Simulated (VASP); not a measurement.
# GW on NaH: a test of the settings

How far does the GW correction to the gap of NaH depend on the settings? The starting structure is a measured crystal structure from the Crystallography Open Database. Cell and atoms stay as given.

Calculated with VASP 6.6.1; GW on LDA orbitals, with plane waves and PAW data sets made for GW.

## 1. Starting point

It takes space group Fm-3m (No. 225, cubic). Conventional cell: a = 4.880 Å, b = 4.880 Å, c = 4.880 Å, α = 90.00°, β = 90.00°, γ = 90.00°. Nearest to Na lie 6 H at 2.44 Å. Nearest to H lie 6 Na at 2.44 Å. Farther neighbours are not listed.

## 2. G0W0 (response cutoff 100 eV, 4×4×4 mesh)

It reads the orbitals and their derivatives (WAVECAR and WAVEDER) of a run with the empty bands, which follows a ground-state run; neither is shown.

Input file INCAR:

```
SYSTEM = NaH
PREC = Accurate
ENCUT = 400
ISMEAR = 0
SIGMA = 0.01
LREAL = .FALSE.
GGA = CA
NBANDS = 68
ALGO = EVGW0
NELMGW = 1
ENCUTGW = 100
NOMEGA = 40
PRECFOCK = Fast
NBANDSGW = 16
LWAVE = .FALSE.
LCHARG = .FALSE.
```

Input file POSCAR:

```
NaH
1.0
    0.0000000000      2.4400000000      2.4400000000
    2.4400000000      0.0000000000      2.4400000000
    2.4400000000      2.4400000000      0.0000000000
Na H
1 1
Direct
    0.0000000000      0.0000000000      0.0000000000
    0.5000000000      0.5000000000      0.5000000000
```

Input file KPOINTS:

```
Automatic mesh
0
Gamma
4 4 4
0 0 0
```

PAW data sets: Na_sv_GW and H_GW (LDA family, release 64).

Run with:

```
$ mpirun -np 4 vasp_std
```

The program printed:

```text
[banner, memory and clock lines left out]
running    4 mpi-ranks, on    1 nodes
 distrk:  each k-point on    4 cores,    1 groups
 distr:  one band on    1 cores,    4 groups

 POSCAR found type information on POSCAR NaH
 POSCAR found :  2 types and       2 ions
|                                                                             |
|           W    W    AA    RRRRR   N    N  II  N    N   GGGG   !!!           |
|           W    W   A  A   R    R  NN   N  II  NN   N  G    G  !!!           |
|           W    W  A    A  R    R  N N  N  II  N N  N  G       !!!           |
|           W WW W  AAAAAA  RRRRR   N  N N  II  N  N N  G  GGG   !            |
|           WW  WW  A    A  R   R   N   NN  II  N   NN  G    G                |
|           W    W  A    A  R    R  N    N  II  N    N   GGGG   !!!           |
|                                                                             |
|     The default for ENCUTGWSOFT is different in this version of VASP.       |
|     please manually set ENCUTGWSOFT =100 in the INCAR file.                 |
|                                                                             |

 LDA part: xc-table for (Slater(with rela. corr.)+CA(PZ))
 , standard interpolation
 found WAVECAR, reading the header
 POSCAR, INCAR and KPOINTS ok, starting setup
 FFT: planning ... GRIDC
 FFT: planning ... GRID_SOFT
 FFT: planning ... GRID
 reading WAVECAR
 the WAVECAR file was read successfully
 initial charge from wavefunction
 available memory per node:    188.71 GB, setting MAXMEM to    193242

 The Fermi energy was updated, please check that it is located mid-gap
 values below the HOMO (VB) or above the LUMO (CB) will cause erroneous energies
 E-fermi :   0.3743

 calculate exact exchange contribution
 the WAVEDER file was read successfully
energies w=
    0.000    0.000    1.501    0.000    2.995    0.000    4.473    0.000
    5.929    0.000    7.360    0.000    8.761    0.000   10.133    0.000
   11.476    0.000   12.792    0.000   14.084    0.000   15.357    0.000
   16.615    0.000   17.863    0.000   19.109    0.000   20.357    0.000
   21.617    0.000   22.895    0.000   24.200    0.000   25.542    0.000
   26.932    0.000   28.383    0.000   29.908    0.000   31.527    0.000
   33.258    0.000   35.129    0.000   37.169    0.000   39.420    0.000
   41.930    0.000   44.765    0.000   48.012    0.000   51.789    0.000
   56.258    0.000   61.651    0.000   68.313    0.000   76.772    0.000
   87.885    0.000  103.141    0.000  125.364    0.000  160.650    0.000
 responsefunction array rank=      72
 LDA part: xc-table for (Slater(with rela. corr.)+CA(PZ))
 , standard interpolation

 min. memory requirement per mpi rank     66.3 MB, per node    265.3 MB

 allocating  10 responsefunctions rank=    72
 shmem allocating  40 responsefunctions rank=    72
 response function shared by NCSHMEM nodes    1
 Doing           10  frequencies on each core in blocks of           40
NQ=   1    0.0000    0.0000    0.0000,
|.........|.........|.........|.........|.........|.........|.........|.........
 performed         57000 updates of chi_q(r,r)
[... 26 lines left out ...]
|.........|.........|.........|.........|.........|.........|.........|.........
 performed        939000 updates of chi_q(r,r)
 total number of BLAS operations         32.79 Gflops
 resolving degeneracies of screened two electron integrals

 calculate QP shifts <psi_nk| G(iteration)W_0 |psi_nk>: iteration 1
 entering main loop
```

Wall time 17 s (4 MPI ranks of AMD EPYC 7R43, shared host); peak memory 0.43 GiB; 64 s of CPU time.

Lines that name or quote the potential files are left out of all logs, and their timing lines are given in words.

From OUTCAR (step 2):

```text
ion  position               nearest neighbor table
   1  0.000  0.000  0.000-
   2  0.500  0.500  0.500-

  LATTYP: Found a face centered cubic cell.
 ALAT       =     4.8800000000

 Subroutine GETGRP returns: Found 48 space group operations
 (whereof 48 operations were pure point group operations)

The static configuration has the point symmetry O_h .

 Found      8 irreducible k-points:

   k-points           NKPTS =      8   k-points in BZ     NKDIM =     64   number of bands    NBANDS=     68

   dimension x,y,z NGX =    24 NGY =   24 NGZ =   24
   dimension x,y,z NGXF=    48 NGYF=   48 NGZF=   48

   ENCUT  =  400.0 eV  29.40 Ry    5.42 a.u.   5.63  5.63  5.63*2*pi/ulx,y,z

   NELECT =      10.0000    total number of electrons

  energy-cutoff  :      400.00
  volume of cell :       29.05
      direct lattice vectors                 reciprocal lattice vectors
     0.000000000  2.440000000  2.440000000    -0.204918033  0.204918033  0.204918033
     2.440000000  0.000000000  2.440000000     0.204918033 -0.204918033  0.204918033
     2.440000000  2.440000000  0.000000000     0.204918033  0.204918033 -0.204918033

 k-points in reciprocal lattice and weights: Automatic mesh
   0.00000000  0.00000000  0.00000000       0.016
   0.25000000  0.00000000  0.00000000       0.125
   0.50000000  0.00000000  0.00000000       0.062
   0.25000000  0.25000000  0.00000000       0.094
   0.50000000  0.25000000  0.00000000       0.375
  -0.25000000  0.25000000  0.00000000       0.188
   0.50000000  0.50000000  0.00000000       0.047
  -0.25000000  0.50000000  0.25000000       0.094

 E-fermi :   0.3743

 QP shifts <psi_nk| G(iteration)W_0 |psi_nk>: iteration 1
 for sc-GW calculations column KS-energies equals QP-energies in previous step
 and V_xc(KS)=  KS-energies - (<T + V_ion + V_H > + <T+V_H+V_ion>^1  + <V_x>^1)
 k-point   1 :       0.0000    0.0000    0.0000
  band No.  KS-energies  QP-energies   sigma(KS)   V_xc(KS)     V^pw_x(r,r')   Z            occupation Imag(sigma)
    ...
      2     -23.5346     -29.0537     -35.5175     -28.2715     -41.3139       0.7617       2.0000       0.4945
      3     -23.5346     -29.0537     -35.5175     -28.2715     -41.3139       0.7617       2.0000       0.4945
      4     -23.5346     -29.0537     -35.5175     -28.2715     -41.3139       0.7617       2.0000       0.4945
      5      -5.0073      -6.5893     -10.9666      -8.8171     -13.5716       0.7360       2.0000       0.7906
      6       8.8401       9.9752      -9.0698     -10.5653      -4.8379       0.7590       0.0000      -0.8503
      7      13.6605      14.8907      -5.3975      -6.8887      -1.2388       0.8250       0.0000      -1.0937
      8      13.6605      14.8907      -5.3975      -6.8887      -1.2388       0.8250       0.0000      -1.0937
      9      13.6605      14.8907      -5.3975      -6.8887      -1.2388       0.8250       0.0000      -1.0937
    ...

 k-point   2 :       0.2500    0.0000    0.0000
  band No.  KS-energies  QP-energies   sigma(KS)   V_xc(KS)     V^pw_x(r,r')   Z            occupation Imag(sigma)
    ...
      2     -23.5781     -29.0084     -35.3914     -28.1510     -41.1788       0.7500       2.0000       0.4997
      3     -23.5394     -29.0496     -35.5004     -28.2588     -41.2966       0.7609       2.0000       0.4947
      4     -23.5394     -29.0496     -35.5004     -28.2588     -41.2966       0.7609       2.0000       0.4947
      5      -3.9806      -5.4916     -11.1824      -9.1348     -13.4234       0.7380       2.0000       0.6107
      6       5.5722       6.6200      -7.4620      -8.8084      -3.9998       0.7783       0.0000      -0.4434
      7       9.7791      10.8409      -6.9749      -8.3267      -2.8056       0.7855       0.0000      -0.9120
      8      12.1457      13.4966      -6.1457      -7.7893      -2.1233       0.8220       0.0000      -0.9163
      9      12.1457      13.4966      -6.1457      -7.7893      -2.1233       0.8220       0.0000      -0.9163
    ...

 k-point   3 :       0.5000    0.0000    0.0000
  band No.  KS-energies  QP-energies   sigma(KS)   V_xc(KS)     V^pw_x(r,r')   Z            occupation Imag(sigma)
    ...
      2     -23.6227     -28.9999     -35.2676     -28.0359     -41.0486       0.7436       2.0000       0.5054
      3     -23.5452     -29.0288     -35.4848     -28.2466     -41.2812       0.7576       2.0000       0.4949
      4     -23.5452     -29.0288     -35.4848     -28.2466     -41.2812       0.7576       2.0000       0.4949
      5      -2.2104      -3.7205     -12.0593     -10.0206     -13.8999       0.7407       2.0000       0.4142
      6       2.0536       3.0725      -6.3317      -7.6069      -3.3467       0.7990       0.0000      -0.2902
      7       9.0764      10.0952      -7.4092      -8.7233      -3.2765       0.7752       0.0000      -0.8575
      8      11.5753      12.8707      -5.9978      -7.5947      -2.0444       0.8112       0.0000      -0.8243
      9      11.5753      12.8707      -5.9978      -7.5947      -2.0444       0.8112       0.0000      -0.8243
    ...

 k-point   4 :       0.2500    0.2500    0.0000
  band No.  KS-energies  QP-energies   sigma(KS)   V_xc(KS)     V^pw_x(r,r')   Z            occupation Imag(sigma)
    ...
      2     -23.5755     -29.0094     -35.3952     -28.1585     -41.1835       0.7509       2.0000       0.4994
      3     -23.5487     -29.0269     -35.4726     -28.2343     -41.2677       0.7568       2.0000       0.4953
      4     -23.5487     -29.0269     -35.4726     -28.2343     -41.2677       0.7568       2.0000       0.4953
      5      -3.6662      -5.1590     -11.2192      -9.2014     -13.3564       0.7398       2.0000       0.5671
      6       5.8835       6.8898      -7.8782      -9.1859      -4.3860       0.7695       0.0000      -0.4680
      7       9.8054      10.7456      -5.2305      -6.4073      -1.1759       0.7990       0.0000      -0.8551
      8      10.1002      11.3933      -6.6071      -8.2296      -2.7123       0.7970       0.0000      -0.7345
      9      10.1002      11.3933      -6.6071      -8.2296      -2.7123       0.7970       0.0000      -0.7345
    ...

[... 4 further parts left out ...]
```

G0W0 (response cutoff 100 eV, 4×4×4 mesh): the quasiparticle gap on this mesh is 5.858 eV, +2.500 eV from the LDA gap on the same points, with 68 bands.

## 3. G0W0 (response cutoff 160 eV, 4×4×4 mesh)

It reads the orbitals and their derivatives (WAVECAR and WAVEDER) of a run with the empty bands, which follows a ground-state run; neither is shown.

INCAR: that of step 2 with these lines changed.

```diff
@@ -7,6 +7,6 @@
 GGA = CA
-NBANDS = 68
+NBANDS = 136
 ALGO = EVGW0
 NELMGW = 1
-ENCUTGW = 100
+ENCUTGW = 160
 NOMEGA = 40
```

POSCAR is that of step 2.

KPOINTS is that of step 2.

Run with:

```
$ mpirun -np 4 vasp_std
```

The program printed:

```text
[banner, memory and clock lines left out]
running    4 mpi-ranks, on    1 nodes
[...]
|                                                                             |
|           W    W    AA    RRRRR   N    N  II  N    N   GGGG   !!!           |
|           W    W   A  A   R    R  NN   N  II  NN   N  G    G  !!!           |
|           W    W  A    A  R    R  N N  N  II  N N  N  G       !!!           |
|           W WW W  AAAAAA  RRRRR   N  N N  II  N  N N  G  GGG   !            |
|           WW  WW  A    A  R   R   N   NN  II  N   NN  G    G                |
|           W    W  A    A  R    R  N    N  II  N    N   GGGG   !!!           |
|                                                                             |
|     The default for ENCUTGWSOFT is different in this version of VASP.       |
|     please manually set ENCUTGWSOFT =160 in the INCAR file.                 |
|                                                                             |

 LDA part: xc-table for (Slater(with rela. corr.)+CA(PZ))
[...]
total number of BLAS operations         89.78 Gflops
NQ=   4    0.2500    0.2500    0.0000,
|.........|.........|.........|.........|.........|.........|.........|.........
[... 12 lines left out ...]
 performed       1657000 updates of chi_q(r,r)
 total number of BLAS operations        238.62 Gflops
NQ=   8   -0.2500    0.5000    0.2500,
|.........|.........|.........|.........|.........|.........|.........|.........
 performed       1906000 updates of chi_q(r,r)
 total number of BLAS operations        279.96 Gflops
 resolving degeneracies of screened two electron integrals

 calculate QP shifts <psi_nk| G(iteration)W_0 |psi_nk>: iteration 1
 entering main loop
[key lines of the parts left out:]
E-fermi :   0.3743
```

It took 32 s on 4 MPI ranks; peak memory 0.55 GiB; 2.1 min of CPU time.

OUTCAR, selected parts (step 3):

```text
 QP shifts <psi_nk| G(iteration)W_0 |psi_nk>: iteration 1
 for sc-GW calculations column KS-energies equals QP-energies in previous step
 and V_xc(KS)=  KS-energies - (<T + V_ion + V_H > + <T+V_H+V_ion>^1  + <V_x>^1)
 k-point   1 :       0.0000    0.0000    0.0000
  band No.  KS-energies  QP-energies   sigma(KS)   V_xc(KS)     V^pw_x(r,r')   Z            occupation Imag(sigma)
    ...
      2     -23.5346     -28.5349     -34.9075     -28.2715     -41.3139       0.7535       2.0000       0.5082
      3     -23.5346     -28.5349     -34.9075     -28.2715     -41.3139       0.7535       2.0000       0.5082
      4     -23.5346     -28.5349     -34.9075     -28.2715     -41.3139       0.7535       2.0000       0.5082
      5      -5.0073      -6.6403     -11.0434      -8.8171     -13.5716       0.7335       2.0000       0.7808
      6       8.8401       9.7900      -9.3050     -10.5653      -4.8379       0.7537       0.0000      -0.8455
      7      13.6605      14.8299      -5.4588      -6.8887      -1.2388       0.8178       0.0000      -1.0871
      8      13.6605      14.8299      -5.4588      -6.8887      -1.2388       0.8178       0.0000      -1.0871
      9      13.6605      14.8299      -5.4588      -6.8887      -1.2388       0.8178       0.0000      -1.0871
    ...

[... 1 part as in an earlier step ...]

[... 2 further parts left out ...]
[key lines of the parts left out:]
E-fermi :   0.3743
```

G0W0 (response cutoff 160 eV, 4×4×4 mesh): the quasiparticle gap on this mesh is 5.941 eV, +2.582 eV from the LDA gap on the same points, with 136 bands.

## 4. G0W0 (response cutoff 240 eV, 4×4×4 mesh)

It reads the orbitals and their derivatives (WAVECAR and WAVEDER) of a run with the empty bands, which follows a ground-state run; neither is shown.

INCAR: that of step 3 with these lines changed.

```diff
@@ -7,6 +7,6 @@
 GGA = CA
-NBANDS = 136
+NBANDS = 248
 ALGO = EVGW0
 NELMGW = 1
-ENCUTGW = 160
+ENCUTGW = 240
 NOMEGA = 40
```

POSCAR is that of step 3.

KPOINTS is that of step 3.

Run with:

```
$ mpirun -np 4 vasp_std
```

The program printed:

```text
[banner, memory and clock lines left out]
running    4 mpi-ranks, on    1 nodes
[...]
|                                                                             |
|           W    W    AA    RRRRR   N    N  II  N    N   GGGG   !!!           |
|           W    W   A  A   R    R  NN   N  II  NN   N  G    G  !!!           |
|           W    W  A    A  R    R  N N  N  II  N N  N  G       !!!           |
|           W WW W  AAAAAA  RRRRR   N  N N  II  N  N N  G  GGG   !            |
|           WW  WW  A    A  R   R   N   NN  II  N   NN  G    G                |
|           W    W  A    A  R    R  N    N  II  N    N   GGGG   !!!           |
|                                                                             |
|     The default for ENCUTGWSOFT is different in this version of VASP.       |
|     please manually set ENCUTGWSOFT =240 in the INCAR file.                 |
|                                                                             |

 LDA part: xc-table for (Slater(with rela. corr.)+CA(PZ))
[...]
total number of BLAS operations        533.40 Gflops
NQ=   4    0.2500    0.2500    0.0000,
|.........|.........|.........|.........|.........|.........|.........|.........
 performed       1533000 updates of chi_q(r,r)
 total number of BLAS operations        730.15 Gflops
NQ=   5    0.5000    0.2500    0.0000,
|.........|.........|.........|.........|.........|.........|.........|.........
 performed       2164000 updates of chi_q(r,r)
 total number of BLAS operations       1026.10 Gflops
NQ=   6   -0.2500    0.2500    0.0000,
|.........|.........|.........|.........|.........|.........|.........|.........
 performed       2716000 updates of chi_q(r,r)
 total number of BLAS operations       1297.85 Gflops
NQ=   7    0.5000    0.5000    0.0000,
|.........|.........|.........|.........|.........|.........|.........|.........
 performed       3046000 updates of chi_q(r,r)
 total number of BLAS operations       1437.56 Gflops
NQ=   8   -0.2500    0.5000    0.2500,
|.........|.........|.........|.........|.........|.........|.........|.........
 performed       3503000 updates of chi_q(r,r)
 total number of BLAS operations       1669.77 Gflops
 resolving degeneracies of screened two electron integrals

 calculate QP shifts <psi_nk| G(iteration)W_0 |psi_nk>: iteration 1
 entering main loop
[key lines of the parts left out:]
E-fermi :   0.3743
```

Elapsed: 62 s, on 4 MPI ranks; peak memory 0.81 GiB; 4.1 min of CPU time.

From OUTCAR (step 4):

```text
 QP shifts <psi_nk| G(iteration)W_0 |psi_nk>: iteration 1
 for sc-GW calculations column KS-energies equals QP-energies in previous step
 and V_xc(KS)=  KS-energies - (<T + V_ion + V_H > + <T+V_H+V_ion>^1  + <V_x>^1)
 k-point   1 :       0.0000    0.0000    0.0000
  band No.  KS-energies  QP-energies   sigma(KS)   V_xc(KS)     V^pw_x(r,r')   Z            occupation Imag(sigma)
    ...
      2     -23.5346     -28.4331     -34.7962     -28.2715     -41.3139       0.7508       2.0000       0.5057
      3     -23.5346     -28.4331     -34.7962     -28.2715     -41.3139       0.7508       2.0000       0.5057
      4     -23.5346     -28.4331     -34.7962     -28.2715     -41.3139       0.7508       2.0000       0.5057
      5      -5.0073      -6.6656     -11.0772      -8.8171     -13.5716       0.7337       2.0000       0.7781
      6       8.8401       9.7123      -9.4080     -10.5653      -4.8379       0.7537       0.0000      -0.8417
      7      13.6605      14.8224      -5.4704      -6.8887      -1.2388       0.8193       0.0000      -1.0848
      8      13.6605      14.8224      -5.4704      -6.8887      -1.2388       0.8193       0.0000      -1.0848
      9      13.6605      14.8224      -5.4704      -6.8887      -1.2388       0.8193       0.0000      -1.0848
    ...

[... 1 part as in an earlier step ...]

[... 2 further parts left out ...]
[key lines of the parts left out:]
E-fermi :   0.3743
```

G0W0 (response cutoff 240 eV, 4×4×4 mesh): the quasiparticle gap on this mesh is 5.998 eV, +2.639 eV from the LDA gap on the same points, with 248 bands.

## Rerun on a finer frequency grid

VASP gave no warning about it, but the frequency grid of the run of step 4 is coarse. The input set NOMEGA = 40 and nothing else about the grid, which reaches 314 eV with a spacing of 1.27 eV near 10 eV. Unless CSHIFT is set, fewer frequencies also mean a wider broadening of the response, and a wide broadening shifts the quasiparticle levels.

The cure is more frequencies, with the end of the grid's dense part (OMEGAMAX) set by hand. CSHIFT is fixed as well, or the broadening would change with every grid. After a fresh ground state and empty bands, the GW step runs with these changes:

```diff
-NOMEGA = 40
+NOMEGA = 384
+MAXMEM = 1400
+OMEGAMAX = 30
+CSHIFT = 0.2
```

MAXMEM only caps each rank's memory. Started by `mpirun -np 8 vasp_std`, it gives these band edges in OUTCAR:

```text
 k-point   8 :      -0.2500    0.5000    0.2500
  band No.  KS-energies  QP-energies   sigma(KS)   V_xc(KS)     V^pw_x(r,r')   Z            occupation Imag(sigma)
    ...
      5      -1.3050      -2.8641     -12.3956     -10.2623     -13.8301       0.7308       2.0000       0.0266
    ...
 k-point   3 :       0.5000    0.0000    0.0000
  band No.  KS-energies  QP-energies   sigma(KS)   V_xc(KS)     V^pw_x(r,r')   Z            occupation Imag(sigma)
    ...
      6       2.0536       2.9249      -6.5091      -7.6069      -3.3467       0.7937       0.0000      -0.0470
```

All runs of the test:

| run | NOMEGA | OMEGAMAX (eV) | CSHIFT (eV) | spacing near 10 eV (eV) | gap (eV) | wall time |
| --- | --- | --- | --- | --- | --- | --- |
| first run | 40 | default | default | 1.27 | 5.998 | 62 s |
| the same again | 40 | default | default | 1.27 | 5.998 | 40 s |
| test | 192 | 30 | 0.4 | 0.31 | 5.801 | 59 s |
| test | 192 | 30 | 0.2 | 0.31 | 5.794 | 56 s |
| rerun | 384 | 30 | 0.2 | 0.15 | 5.789 | 86 s |

Doubling the grid from 192 to 384 points moves the gap by 5 meV. Halving the broadening from 0.4 to 0.2 eV moves it by 7 meV. The rerun is thus converged in the frequency integration to about 0.02 eV. The first run was on 4 MPI ranks of AMD EPYC 7R43 (Zen 3), shared host. The new runs used another build of VASP 6.6.1, on 8 MPI ranks of AMD EPYC (Zen 3) in a virtual machine, shared host.

Each of these GW runs was repeated in this way:

| run | first gap (eV) | rerun (eV) | change (eV) | direct gap (eV) | NOMEGA | last doubling (eV) | wall time, on various hosts |
| --- | --- | --- | --- | --- | --- | --- | --- |
| G0W0 on LDA, 68 bands, ENCUTGW 100 eV (step 2) | 5.858 | 5.652 | -0.207 | 6.793 → 6.562 | 40 → 384 | -0.013 | 17 s (4 ranks) → 14 s (4 ranks) |
| G0W0 on LDA, 136 bands, ENCUTGW 160 eV (step 3) | 5.941 | 5.738 | -0.203 | 6.851 → 6.618 | 40 → 384 | -0.004 | 32 s (4 ranks) → 31 s (8 ranks) |
| G0W0 on LDA, 248 bands, ENCUTGW 240 eV (step 4) | 5.998 | 5.789 | -0.209 | 6.894 → 6.665 | 40 → 384 | -0.005 | 62 s (4 ranks) → 86 s (8 ranks) |

The coarse grids put every gap too high, by 0.20 to 0.21 eV. The reruns' values replace them. Differences between these gaps change by up to 0.006 eV. Any other number above that rests on the quasiparticle levels is still that of the coarse grid. The reruns keep the bands, response cutoff and k mesh of the first, so they say nothing about convergence in those.

(Continued in part 2 of 2.)

[Lines on the potential files, build, host, timing and source positions are cut from VASP's logs without a mark.]

[Logs are printed without paths, hosts, clocks, repeated set-up lines and the standing remarks that a program may print on its own settings, such as how far it seeks lower states.]

[Hosts, paths, dates, database ids (printed as entryN), source tags and the programs' standing remarks are cut or masked in the printed files.]
